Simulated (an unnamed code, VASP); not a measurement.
## SnSe2 in two plane-wave programs

One calculation is typed for both programs; each brings its own data sets. How far apart do they land? The cell is taken from a series of runs on this material, whose earlier steps may have relaxed, scaled, displaced or heated it; both programs get it as it stands.

Program: the unnamed code. Level of theory: plane waves, with VASP 6.6.1 beside it; zone-centre phonons at PBE with D3(BJ). Results are calculated unless marked as measured.

## Step 1: The structure

The cell holds 3 atoms: 1 Sn and 2 Se. Its edges and angles: a = 3.824 Å, b = 3.824 Å, c = 30.080 Å, α = 90.0°, β = 90.0°, γ = 120.0°. Vacuum lies along c.

## Step 2: unnamed code: zone-centre phonons, PBE with D3(BJ)

The unnamed code runs on its PAW soft_1 files.

Second derivatives magnify differences that forces hide, and they need a tight electronic threshold.

Input file input.yaml:

```yaml
crystal:
  lattice:
    - [3.8242510357, 0.0, 0.0]
    - [-1.9121255178, 3.3118985474, 0.0]
    - [0.0, 0.0, 30.07998712]
  atoms:
    - { symbol: Sn, position: [0.0, 0.0, 0.318151732] }
    - { symbol: Se, position: [0.3333333333, 0.6666666667, 0.3713561945] }
    - { symbol: Se, position: [0.6666666667, 0.3333333333, 0.2649472695] }
  periodic: [true, true, false]
kpoints:
  mp_grid: { grid: [9, 9, 1] }
hamiltonian:
  xc: pbe
  dispersion: d3bj
  pseudopotentials: { kind: paw, paw: { folder: soft_1 } }
scf:
  occupations: { method: fixed }
output:
  eigenvalues: true
phonons:
  method: dfpt
```

On the command line:

```
dft run input.yaml --threads 8 --pin off --max-ram 20480MiB --backend cpu --events-out ev --progress --plain --runs-dir out
```

Numbers of over 12 decimals in the logs are rounded to 6 here.

What it wrote:

```text
Warning: crystal.symmetry: narrowed to the stabiliser of the run's FFT grids — unitary ops 12 → 6. A phonons.method: dfpt run fills in the rows of the dynamical matrix that it does not solve by its symmetry operations, which is exact only for operations that map its FFT grids onto themselves: filled in by any other, the frequencies could depend on the order in which like atoms are typed, or, by more than the grids' own error, on where the crystal sits among the grids' points. Excluded: 6 operations. The run can therefore solve more perturbations, solve them on more k-points, or both, and cost more. [rest of the remark cut]
Engine: dft, aarch64-unknown-linux-gnu
Pseudopotentials: kind: paw
Pseudopotential: Sn, paw, valence charge 14, recommended cutoff 420 eV (normal), soft_1/Sn.paw
Pseudopotential: Se, paw, valence charge 16, recommended cutoff 420 eV (normal), soft_1/Se.paw
Functional definition: PBE
  parameter kappa = 0.804
  parameter beta = 0.066725
  exchange = pbe_x(kappa = kappa, mu = beta*pi^2/3)
  correlation = pbe_c(beta = beta)
Crystal: 3 atoms, lattice volume = 380.979 Å³
Basis set: ecut = 420 eV, 7445 PW (Γ), exchange–correlation on 54×54×432 points (8 copies of the dense FFT grid, shifted against one another)
Bands: 28, of which v1, the nominal top of the filled ones, is band 23 counted from 1 (22 counted from 0)
Symmetry: 12 space group operations
k-points: 25 of 81 (irreducible under 2 space group operations, time reversal used)
Non-local potential: Sn, projectors of the file, l = 0: 2, l = 1: 2, l = 2: 2, l = 3: 1
Non-local potential: Se, projectors of the file, l = 0: 2, l = 1: 2, l = 2: 3, l = 3: 1
PAW form: soft (Blöchl's): semilocal exchange-correlation on the pseudo side does not see the compensation charge
PAW one-centre angular grid: Sn, 590 points (default); XC on 64 Gauss nodes
PAW one-centre angular grid: Se, 590 points (default); XC on 64 Gauss nodes
Initial density: superposition of atomic densities (neutral atoms: chi_scale 0, normalization atom)
Initial wavefunctions: pseudopotential atomic-orbital guess
Functional: x = pbe(κ = 0.804, μ = 0.219515), c = pbe(β = 0.066725)
iter 1 solved again at ethr=2.24e-3 eV; its pass at ethr=3.10e-3 eV (dr2=1.03e0 eV) is discarded
SCF iter   1: F=—  HF=-16964.510914 eV  |F-HF|=—  |Δ(HF+E_count)|=         —  Δρ=1.35e-2  dr2=1.03e0  ethr=2.24e-3  ⟨swp⟩=1.6  Hψ=3865  notcnv=0  defer=64
preconditioner: auto → Resta (q_TF=auto, 1.918 Å⁻¹)  ε∞=1.4  [insulator: Δε(μ)=1.133 eV  Ē_g=15.771 eV  n_scr=36 (ndim 8)  ℏωp=9.7 eV  f_vac=0.767  ε∞_Penn≈1.4  vacuum switching on, ρ_ref=1.8e-2 e/Å³]
SCF iter   2: F=—  HF=-16964.253549 eV  |F-HF|=—  |Δ(HF+E_count)|=   2.57e-1  Δρ=5.91e-3  dr2=1.58e-1  ethr=2.24e-3  ⟨swp⟩=4.2  Hψ=1228  notcnv=0  defer=74
SCF iter   3: F=—  HF=-16964.234547 eV  |F-HF|=—  |Δ(HF+E_count)|=   1.90e-2  Δρ=3.11e-3  dr2=3.96e-2  ethr=3.44e-4  ⟨swp⟩=3.8  Hψ=1383  notcnv=0  defer=74
SCF iter   4: F=—  HF=-16964.230891 eV  |F-HF|=—  |Δ(HF+E_count)|=   3.66e-3  Δρ=9.15e-4  dr2=2.51e-3  ethr=8.61e-5  ⟨swp⟩=3.5  Hψ=1045  notcnv=0  defer=74
SCF iter   5: F=—  HF=-16964.231155 eV  |F-HF|=—  |Δ(HF+E_count)|=   2.63e-4  Δρ=1.50e-4  dr2=6.31e-5  ethr=5.46e-6  ⟨swp⟩=3.0  Hψ=1139  notcnv=0  defer=74
SCF iter   6: F=—  HF=-16964.231185 eV  |F-HF|=—  |Δ(HF+E_count)|=   3.05e-5  Δρ=4.54e-5  dr2=5.03e-6  ethr=1.37e-7  ⟨swp⟩=3.4  Hψ=1463  notcnv=0  defer=74
SCF iter   7: F=—  HF=-16964.231188 eV  |F-HF|=—  |Δ(HF+E_count)|=   3.00e-6  Δρ=1.06e-5  dr2=2.97e-7  ethr=1.09e-8  ⟨swp⟩=3.0  Hψ=1112  notcnv=0  defer=72
SCF iter   8: F=—  HF=-16964.231229 eV  |F-HF|=—  |Δ(HF+E_count)|=   4.13e-5  Δρ=1.71e-6  dr2=7.58e-9  ethr=6.45e-10  ⟨swp⟩=3.5  Hψ=1485  notcnv=0  defer=72
SCF iter   9: F=—  HF=-16964.231229 eV  |F-HF|=—  |Δ(HF+E_count)|=   2.01e-9  Δρ=3.26e-7  dr2=7.82e-10  ethr=1.65e-11  ⟨swp⟩=3.0  Hψ=1409  notcnv=0  defer=72
SCF iter  10: F=-16964.231229 eV  HF=-16964.231229 eV  |F-HF|=0.00e0  |Δ(HF+E_count)|=  1.02e-10  Δρ=7.72e-8  dr2=1.94e-11  ethr=1.00e-12  ⟨swp⟩=28.6  Hψ=7105  notcnv=0
SCF 1 converged in 10 iterations: F = -16964.231229 eV  dr2 = 1.94e-11
  greatest PAW one-centre occupation: 1.000 electrons in one spin orbital (limit 2), on the Se atom at site 2 (counted from 0), in its partial waves of l = 2
DFPT response loops at Γ: preconditioner auto → none (the input reference at scf.mixing.eps_inf says where Resta's filter doesn't serve); β = 0.50; Broyden in place of MSR1
SCF converged after 10 iterations
Free energy (F): -16964.231229 eV
Harris-Foulkes:  -16964.231229 eV  (|F-HF|=0.00e0)
Internal energy: -16964.231229 eV  (E = F + TS)
E sigma→0 (E₀):  -16964.231229 eV
Fermi energy:    -5.959583 eV
--- Per-component energies (eV) ---
  E_band       = -1499.002240
  E_kinetic    = 389.196293
  E_local      = -95397.412005  (includes V_loc(G=0)·N_el)
  E_nonlocal   = -563.644077
  E_hartree    = 47517.885716
  E_xc         = -295.042376
  E_vxc        = -259.761335  (∫ρ·V_xc dr)
  E_paw        = -8631.794140  (= ΣΔE_a)
  E_vpaw       = -703.151963  (= ΣTr[D̂ρ^β])
  E_aug_tail   = -0.000472  (compensation charges beyond the density's cutoff)
  E_ewald      = 40017.337110
  E_disp       = -0.757279  (pairwise vdW)
  E_smearing   = -0.000000  (= −TS)
  E_closure    = 0.000000  (closes the sum)
  Σ components = -16964.231229   (vs F -16964.231229, Δ=0.00e0)
--- Band table (eV; the first three rows and the last of 25) ---
  k-point 0: bands = [... 19 lower, -6.4207, -6.4207, -6.0342, -6.0342, -4.3663, -2.8400, -1.3332, -1.3332, ... 1 higher]
  k-point 1: bands = [... 19 lower, -7.0916, -6.7869, -6.6367, -5.9596, -3.8233, -2.2273, -1.4716 (-1.4716°), -1.0599, ... 1 higher]
  k-point 2: bands = [... 19 lower, -7.6757, -7.3703, -6.8869, -6.0320, -3.9480, -1.9511, -0.5888 (-0.5888°), -0.5458, ... 1 higher]
  k-point 24: bands = [... 19 lower, -9.1299, -8.0758, -7.2128, -6.4568, -3.9731, -1.2680, -0.5067, 0.0186, ... 1 higher]
  ° read free of the cell's end (the report's vacuum.weakly_bound_levels)
--- Phonons (Γ-DFPT): 6 representative perturbations + reference, on 25 of 81 k-points (Σ response iterations 22) ---
  ASR residual: 1.390e-4 → 0.000e0 eV/Å²; symmetrization residual: 3.556e-5 eV/Å²
  The last average, over the group as it would stand without the narrowing to the FFT grids, took up to 1.275e-5 eV/Å² of the zone centre's force constants
  pairwise dispersion correction: d3bj (s6 = 1.0, s8 = 0.7875, a1 = 0.4289, a2_bohr = 4.4407), with the weights of each atom's references fixed at the reference crystal's, and the forces and stress that the weights' published response gives there kept as a pressure on the atom's counted neighbours (hamiltonian.dispersion)
  ASR residual per site (eV/Å²): 1.39e-4 1.73e-5 2.42e-5
  Γ frequencies (cm⁻¹): 0.00 0.00 0.00 107.00 107.00 143.34 143.34 181.88 254.86
  non-analytic LO–TO correction: not included (Born effective charges unavailable; polar crystals: no LO–TO splitting at Γ)
```

The job ended after 23 s (8 threads of Arm Neoverse V2, shared host; peak memory 1.6 GiB).

The column dr2 measures how far the density is from self-consistency, as an energy; F and HF (Harris–Foulkes) agree once it is small.

(Continued in part 2 of 2.)

[Lines on the potential files, build, host, timing and source positions are cut from VASP's logs without a mark.]

[Logs are printed without paths, hosts, clocks, repeated set-up lines and the standing remarks that a program may print on its own settings, such as how far it seeks lower states.]

[Hosts, paths, dates, database ids (printed as entryN), source tags and the programs' standing remarks are cut or masked in the printed files.]
